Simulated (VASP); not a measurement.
# Ga4AsN3 (Cm) in VASP: further runs

Aim: see how the results for Ga4AsN3 move with the level of theory and the settings. Levels: PBEsol, LDA. Tasks: band structure.

Everything below comes from runs of VASP 6.6.1. Logs are shortened: lines on timing, memory, paths and dates and some standing lists are left out, and cuts for length are marked.

## Step 1: Starting point

The structure is monoclinic, space group Cm (No. 8). The conventional cell has a = 11.299 Å, b = 3.407 Å, c = 5.901 Å, α = 90.00°, β = 100.02°, γ = 90.00°. Ga (site symmetry m) is surrounded by 2 N at 2.09 Å and 2 As at 2.09 Å. Around Ga (site symmetry m) lie 4 N at 2.09 Å. Ga (site symmetry m) has 3 N at 2.09 Å and 1 As at 2.09 Å as nearest neighbours. Ga (site symmetry m) has 3 N at 2.09 Å and 1 As at 2.09 Å as nearest neighbours. N (site symmetry m) is surrounded by 4 Ga at 2.09 Å. N (site symmetry m) is surrounded by 4 Ga at 2.09 Å. N (site symmetry m) has 4 Ga at 2.09 Å as nearest neighbours. Around As (site symmetry m) lie 4 Ga at 2.09 Å.

The cell comes from a database or a generator and needn't be the stable form of this composition.

## Step 2: Band structure, PBEsol

POSCAR reads:

```
Ga4AsN3
1.0
    0.0000000000     -2.4088982200     -2.4088982200
    2.4088982200      4.8177964400     -2.4088982200
    4.8177964400     -2.4088982200      2.4088982200
Ga N As
4 3 1
Direct
    0.7500000000      0.5000000000      0.2500000000
    0.5000000000      0.0000000000      0.5000000000
    0.2500000000      0.5000000000      0.7500000000
    0.0000000000      0.0000000000      0.0000000000
    0.9375000000      0.8750000000      0.3125000000
    0.6875000000      0.3750000000      0.5625000000
    0.4375000000      0.8750000000      0.8125000000
    0.1875000000      0.3750000000      0.0625000000
```

INCAR.step1 reads:

```
PREC     = Accurate       # precision mode
ENCUT    = 520            # plane-wave cutoff, eV
EDIFF    = 1E-6           # SCF threshold, eV
ISMEAR   = 0              # smearing method
SIGMA    = 0.02           # smearing width, eV
LREAL    = False          # projectors in reciprocal space
LASPH    = True           # aspherical terms in the spheres
NELM     = 60             # most SCF steps
ALGO     = Fast           # electronic algorithm
ISIF     = 2              # what is computed and relaxed
LWAVE    = False          # write WAVECAR
LCHARG   = True           # write CHGCAR
GGA      = PS             # functional
KPAR     = 2
```

KPOINTS.step1 reads:

```
Automatic mesh
0
Gamma
  8 8 5
```

INCAR.step2 reads:

```
PREC     = Accurate       # precision mode
ENCUT    = 520            # plane-wave cutoff, eV
EDIFF    = 1E-6           # SCF threshold, eV
ISMEAR   = 0              # smearing method
SIGMA    = 0.05           # smearing width, eV
LREAL    = False          # projectors in reciprocal space
LASPH    = True           # aspherical terms in the spheres
NELM     = 60             # most SCF steps
ALGO     = Fast           # electronic algorithm
ISIF     = 2              # what is computed and relaxed
LWAVE    = False          # write WAVECAR
LCHARG   = False          # write CHGCAR
GGA      = PS             # functional
ICHARG   = 11             # starting density
KPAR     = 2
```

KPOINTS.step2 reads:

```
path GYFLI,I1ZF1,YX1,XGN,MG
20
line-mode
reciprocal
 0.0000000000  0.0000000000  0.0000000000  G
 0.0000000000 -0.5000000000  1.0000000000  Y

 0.0000000000 -0.5000000000  1.0000000000  Y
 0.0000000000  0.2031250000  1.2812500000  F

 0.0000000000  0.2031250000  1.2812500000  F
 0.0000000000 -0.5000000000  0.5000000000  L

 0.0000000000 -0.5000000000  0.5000000000  L
 0.4687500000 -0.7343750000  0.5000000000  I

 0.5312500000 -0.2656250000 -0.5000000000  I1
 0.0000000000  0.0000000000 -0.5000000000  Z

 0.0000000000  0.0000000000 -0.5000000000  Z
 0.0000000000 -1.2031250000 -0.2812500000  F1

 0.0000000000 -0.5000000000  1.0000000000  Y
 0.3125000000 -0.6562500000  1.0000000000  X1

 0.6875000000 -0.3437500000  0.0000000000  X
 0.0000000000  0.0000000000  0.0000000000  G

 0.0000000000  0.0000000000  0.0000000000  G
 0.5000000000 -0.5000000000  0.5000000000  N

 0.5000000000 -0.5000000000  0.0000000000  M
 0.0000000000  0.0000000000  0.0000000000  G
```

Potentials or basis: VASP PAW PBE potentials, release 64 (Ga_d, N, As).

Launch:

```console
$ cat potpaw_PBE.64/Ga_d/POTCAR potpaw_PBE.64/N/POTCAR potpaw_PBE.64/As/POTCAR > POTCAR
$ cp INCAR.step1 INCAR
$ cp KPOINTS.step1 KPOINTS
$ mpirun -np 2 vasp_std > vasp.out
$ cp INCAR.step2 INCAR
$ cp KPOINTS.step2 KPOINTS
$ mpirun -np 2 vasp_std > vasp.out
```

OUTCAR:

```text
PREC = Accurate
   ENCUT = 520
   EDIFF = 1E-6
   ISMEAR = 0
   LREAL = False
   LASPH = True
   NELM = 60
   ISIF = 2
   GGA = PS
   ICHARG = 11

 ion  position               nearest neighbor table
   1  0.750  0.500  0.250-   5 2.09   6 2.09   8 2.09   8 2.09
   2  0.500  0.000  0.500-   5 2.09   6 2.09   7 2.09   5 2.09
   3  0.250  0.500  0.750-   6 2.09   7 2.09   8 2.09   6 2.09
   4  0.000  0.000  0.000-   5 2.09   7 2.09   8 2.09   7 2.09
   5  0.938  0.875  0.312-   2 2.09   1 2.09   2 2.09   4 2.09
   6  0.688  0.375  0.562-   3 2.09   1 2.09   2 2.09   3 2.09
   7  0.438  0.875  0.812-   4 2.09   2 2.09   3 2.09   4 2.09
   8  0.188  0.375  0.062-   1 2.09   1 2.09   3 2.09   4 2.09

  LATTYP: Found a base centered monoclinic cell.
 ALAT       =    11.2987341749
 B/A-ratio  =     0.3015113446
 C/A-ratio  =     0.5222329679
 COS(beta)  =    -0.1740776560

  Lattice vectors:

 A1 = (   2.4088982200,   2.4088982200,  -4.8177964400)
 A2 = (   2.4088982200,   4.8177964400,  -2.4088982200)
 A3 = (   4.8177964400,  -2.4088982200,   2.4088982200)

Analysis of symmetry for initial positions (statically):
=====================================================================
 Subroutine PRICEL returns:
 Original cell was already a primitive cell.

 Routine SETGRP: Setting up the symmetry group for a
 base centered monoclinic supercell.

 Subroutine GETGRP returns: Found  2 space group operations
 (whereof  2 operations were pure point group operations)
 out of a pool of  4 trial point group operations.

The static configuration has the point symmetry C_1h.

Analysis of symmetry for dynamics (positions and initial velocities):
=====================================================================
 Subroutine PRICEL returns:
 Original cell was already a primitive cell.

 Routine SETGRP: Setting up the symmetry group for a
 base centered monoclinic supercell.

 Subroutine GETGRP returns: Found  2 space group operations
 (whereof  2 operations were pure point group operations)
 out of a pool of  4 trial point group operations.

The dynamic configuration has the point symmetry C_1h.

 Subroutine INISYM returns: Found  2 space group operations
 (whereof  2 operations are pure point group operations),
 and found     1 'primitive' translations

----------------------------------------------------------------------------------------

                                     Primitive cell

  volume of cell :     111.8267

  direct lattice vectors                    reciprocal lattice vectors
     0.000000000 -2.408898220 -2.408898220     0.051890943 -0.155672829 -0.259454715
     2.408898220  4.817796440 -2.408898220     0.103781886  0.103781886 -0.103781886
     4.817796440 -2.408898220  2.408898220     0.155672829 -0.051890943  0.051890943

  length of vectors
     3.406696533  5.900571481  5.900571481     0.306990958  0.179755499  0.172102788

  position of ions in fractional coordinates (direct lattice)
     0.750000000  0.500000000  0.250000000
     0.500000000  0.000000000  0.500000000
     0.250000000  0.500000000  0.750000000
     0.000000000  0.000000000  0.000000000
     0.937500000  0.875000000  0.312500000
     0.687500000  0.375000000  0.562500000
     0.437500000  0.875000000  0.812500000
     0.187500000  0.375000000  0.062500000

  ion indices of the primitive-cell ions
   primitive index   ion index
                 1           1
                 2           2
                 3           3
                 4           4
                 5           5
                 6           6
                 7           7
                 8           8

----------------------------------------------------------------------------------------

 KPOINTS: path GYFLI,I1ZF1,YX1,XGN,MG

Interpolating k-points between supplied coordinates.

 Line segments in fractional coordinates (reciprocal lattice):
    0.000000  0.000000  0.000000  ...  0.000000 -0.500000  1.000000
    0.000000 -0.500000  1.000000  ...  0.000000  0.203125  1.281250
    0.000000  0.203125  1.281250  ...  0.000000 -0.500000  0.500000
    0.000000 -0.500000  0.500000  ...  0.468750 -0.734375  0.500000
    0.531250 -0.265625 -0.500000  ...  0.000000  0.000000 -0.500000
    0.000000  0.000000 -0.500000  ...  0.000000 -1.203125 -0.281250
    0.000000 -0.500000  1.000000  ...  0.312500 -0.656250  1.000000
    0.687500 -0.343750  0.000000  ...  0.000000  0.000000  0.000000
    0.000000  0.000000  0.000000  ...  0.500000 -0.500000  0.500000
    0.500000 -0.500000  0.000000  ...  0.000000  0.000000  0.000000

 Generated    20 points on each line segment, for a total of    200 k-points:

 Following reciprocal coordinates:
            Coordinates               Weight
  0.000000  0.000000  0.000000      0.005000
  0.000000 -0.026316  0.052632      0.005000
  0.000000 -0.052632  0.105263      0.005000
  0.000000 -0.078947  0.157895      0.005000
  0.000000 -0.105263  0.210526      0.005000
  0.000000 -0.131579  0.263158      0.005000
[... 16 lines left out ...]
  0.000000 -0.425987  1.029605      0.005000
  0.000000 -0.388980  1.044408      0.005000
 [... further k-points ...]
   k-points           NKPTS =    200   k-points in BZ     NKDIM =    200   number of bands    NBANDS=     43
   number of dos      NEDOS =    301   number of ions     NIONS =      8
   total plane-waves  NPLWV =  64512
   dimension x,y,z NGX =    28 NGY =   48 NGZ =   48
   dimension x,y,z NGXF=    56 NGYF=   96 NGZF=   96
   ions per type =               4   3   1
   NGX,Y,Z   is equivalent  to a cutoff of  13.66, 13.52, 13.52 a.u.
   NGXF,Y,Z  is equivalent  to a cutoff of  27.33, 27.05, 27.05 a.u.
 SYSTEM =  unknown system
   PREC   = accura    normal or accurate (medium, high low for compatibility)
   ISTART =      0    job   : 0-new  1-cont  2-samecut
   ICHARG =     11    charge: 1-file 2-atom 10-const
   ISPIN  =      1    spin polarized calculation?
   LNONCOLLINEAR =      F non collinear calculations
   LSORBIT =      F    spin-orbit coupling
   LASPH  =      T    aspherical Exc in radial PAW
   ENCUT  =  520.0 eV  38.22 Ry    6.18 a.u.   6.33 10.97 10.97*2*pi/ulx,y,z
   NELM   =     60;   NELMIN=  2; NELMDL=  0     # of ELM steps
   EDIFF  = 0.1E-05   stopping-criterion for ELM
   LREAL  =      F    real-space projection
[... 7 lines left out ...]
   TEBEG  =    0.0;   TEEND  =   0.0 temperature during run
   PSTRESS=    0.0 pullay stress
   NELECT =      72.0000    total number of electrons
   NUPDOWN=      -1.0000    fix difference up-down
   EMIN   =  10.00;   EMAX   =-10.00  energy-range for DOS
   EFERMI =   0.00;   METHOD = LEGACY
   ISMEAR =     0;   SIGMA  =   0.05  broadening in eV -4-tet -1-fermi 0-gaus
   EFERMI_NEDOS =   21; number of points for ismear=-14 and -15
   IALGO  =     68    algorithm
   IMIX   =      4    mixing-type and parameters
     AMIX     =   0.40;   BMIX     =  1.00
     AMIX_MAG =   1.60;   BMIX_MAG =  1.00
  volume/ion in A,a.u.               =      13.98        94.33
  Fermi-wavevector in a.u.,A,eV,Ry     =   1.413635  2.671382 27.189383  1.998363
  Thomas-Fermi vector in A             =   2.535260
   LORBIT       =      0    0 simple, 1 ext, 2 COOP (PROOUT), +10 PAW based schemes
   GGA     = PS    functional components
   LHFCALC =     F    Hartree Fock is set to
   AEXX    =    0.0000 exact exchange contribution
   IVDW    =     0    specifies the selected vdW correction
   LEPSILON=     F    determine dielectric tensor
   LRPA    =     F    only Hartree local field effects (RPA)
 non-spin polarized calculation
 RMM-DIIS sequential band-by-band and
 Gauss-broadening in eV      SIGMA  =   0.05
  energy-cutoff  :      520.00
  volume of cell :      111.83
 maximum number of plane-waves:      3032
 NGX is ok and might be reduce to    28

 number of electron      71.9999982 magnetization

 Free energy of the ion-electron system (eV)
  ---------------------------------------------------
  ext. energy  EPLUGINS =         0.00000000
  ---------------------------------------------------
  free energy    TOTEN  =       -39.31069251 eV

  energy without entropy =      -39.31069251  energy(sigma->0) =      -39.31069251

 E-fermi :   5.1555     XC(G=0): -11.1936

 val. band max:        4.9159670971   @ k =   0.0000   0.0000   0.0000
 cond. band min:       5.6147562452   @ k =   0.0000   0.0000   0.0000
 fundamental gap:      0.6987891481
 Fermi energy:         5.1555156244

 k-point     1 :       0.0000    0.0000    0.0000
  band No.  band energies     occupation
      1     -10.4712      2.00000
      2     -10.1099      2.00000
      3     -10.0164      2.00000
      4      -9.9595      2.00000
      5      -9.8313      2.00000
      6      -9.7090      2.00000
[... 35 lines left out ...]
     42      11.2445      0.00000
     43      11.9000      0.00000

 k-point     2 :       0.0000   -0.0263    0.0526
  band No.  band energies     occupation
      1     -10.4689      2.00000
      2     -10.1078      2.00000
      3     -10.0156      2.00000
      4      -9.9593      2.00000
      5      -9.8312      2.00000
      6      -9.7084      2.00000
[... 35 lines left out ...]
     42      11.2588      0.00000
     43      11.8795      0.00000

 k-point     3 :       0.0000   -0.0526    0.1053
  band No.  band energies     occupation
      1     -10.4621      2.00000
      2     -10.1016      2.00000
      3     -10.0134      2.00000
      4      -9.9585      2.00000
      5      -9.8307      2.00000
      6      -9.7066      2.00000
[... 35 lines left out ...]
     42      11.3055      0.00000
     43      11.9029      0.00000

 k-point     4 :       0.0000   -0.0789    0.1579
  band No.  band energies     occupation
      1     -10.4520      2.00000
      2     -10.0922      2.00000
      3     -10.0097      2.00000
      4      -9.9572      2.00000
      5      -9.8300      2.00000
      6      -9.7036      2.00000
[... 863 lines left out ...]
     42      11.0709      0.00000
     43      12.1127      0.00000

 k-point    23 :       0.0000   -0.4260    1.0296
  band No.  band energies     occupation
      1     -10.4116      2.00000
      2     -10.0697      2.00000
      3      -9.9800      2.00000
      4      -9.9660      2.00000
      5      -9.8306      2.00000
      6      -9.6974      2.00000
[... 35 lines left out ...]
     42      11.1387      0.00000
     43      11.9939      0.00000

 k-point    24 :       0.0000   -0.3890    1.0444
  band No.  band energies     occupation
      1     -10.4146      2.00000
      2     -10.0701      2.00000
      3      -9.9845      2.00000
      4      -9.9654      2.00000
      5      -9.8306      2.00000
      6      -9.6981      2.00000
[... 35 lines left out ...]
     42      11.1338      0.00000
     43      11.8712      0.00000

 [... further k-points ...]
[... 5 lines left out ...]
  --------------------------------------------------------------------------------------
  -------------------------------------------------------------------------------------
  Total       10.8642026     10.5910904     10.5910904     -0.3949960      3.8786298      0.3949958
  in kB      155.6550083    151.7420400    151.7420400     -5.6592375     55.5704061      5.6592350
  external PRESSURE =     153.0463628 kB  Pullay stress =       0.0000000 kB

 VOLUME and BASIS-vectors are now :
 -----------------------------------------------------------------------------
  energy-cutoff  :      520.00
  volume of cell :      111.83
      direct lattice vectors                 reciprocal lattice vectors
     0.000000000 -2.408898220 -2.408898220     0.051890943 -0.155672829 -0.259454715
     2.408898220  4.817796440 -2.408898220     0.103781886  0.103781886 -0.103781886
     4.817796440 -2.408898220  2.408898220     0.155672829 -0.051890943  0.051890943

 POSITION                                       TOTAL-FORCE (eV/Angst)
 -----------------------------------------------------------------------------------
      2.40890      0.00000     -2.40890         7.567514     -0.073433      0.073433
      2.40890     -2.40890      0.00000         0.419863      0.042265     -0.042265
      4.81780      0.00000      0.00000        -3.440258      3.816254     -3.816254
      0.00000      0.00000      0.00000        -3.346485     -3.685279      3.685279
      3.61335      1.20445     -3.61335        -0.191173     -0.067713      0.067713
      3.61335     -1.20445     -1.20445        -0.412003      0.064566     -0.064566
      6.02225      1.20445     -1.20445        -0.694242     -0.091798      0.091798
      1.20445      1.20445     -1.20445         0.096783     -0.004862      0.004862
 -----------------------------------------------------------------------------------
    total drift:                               -0.330427     -0.012059      0.012075

  FREE ENERGIE OF THE ION-ELECTRON SYSTEM (eV)
  ---------------------------------------------------
  free  energy   TOTEN  =       -39.3106925071 eV

  energy  without entropy=      -39.3106925071  energy(sigma->0) =      -39.31069251
```

It took 11 min on 2 MPI ranks of Intel Xeon Platinum 8488C (Sapphire Rapids), shared host; peak memory 0.8 GiB.

What came out:

| Property | Result |
| --- | --- |
| Band gap on the k mesh | 0.70 eV, direct |
| Band gap along the path | 0.70 eV, direct |

Levels at the corners of the path, in eV from the valence-band top:
```tsv
point	band 34	band 35	band 36	band 37	band 38	band 39
Γ	-0.25	-0.18	0.00	0.70	2.69	4.00
Y	-0.98	-0.48	-0.23	1.86	2.01	2.64
Y	-0.98	-0.48	-0.23	1.86	2.01	2.64
F	-1.21	-0.92	-0.58	2.64	3.06	3.24
F	-1.21	-0.92	-0.58	2.64	3.06	3.24
L	-1.98	-0.99	-0.40	2.90	3.42	3.81
L	-1.98	-0.99	-0.40	2.90	3.42	3.81
I	-2.14	-1.57	-1.37	2.15	2.88	3.23
I1	-2.14	-1.57	-1.37	2.15	2.88	3.23
Z	-1.24	-0.96	-0.82	3.05	3.35	4.17
Z	-1.24	-0.96	-0.82	3.05	3.35	4.17
F1	-1.21	-0.92	-0.58	2.64	3.06	3.24
Y	-0.98	-0.48	-0.23	1.86	2.01	2.64
X1	-2.07	-1.65	-1.59	3.54	3.67	4.39
X	-2.07	-1.65	-1.59	3.54	3.67	4.40
Γ	-0.25	-0.18	0.00	0.70	2.69	4.00
Γ	-0.25	-0.18	0.00	0.70	2.69	4.00
N	-2.08	-1.18	-1.16	1.84	2.33	4.08
M	-2.73	-1.80	-1.67	3.38	4.55	4.72
Γ	-0.25	-0.18	0.00	0.70	2.69	4.00
```

Caveat: the log is that of the step along the path at fixed density, whose energy, stress, charges and moments have no meaning; the PAW data sets were made with another functional, which shifts forces and pressure a little. As with any semilocal functional, this PBEsol gap is likely too small.

(Part 1 of 3 ends here.)
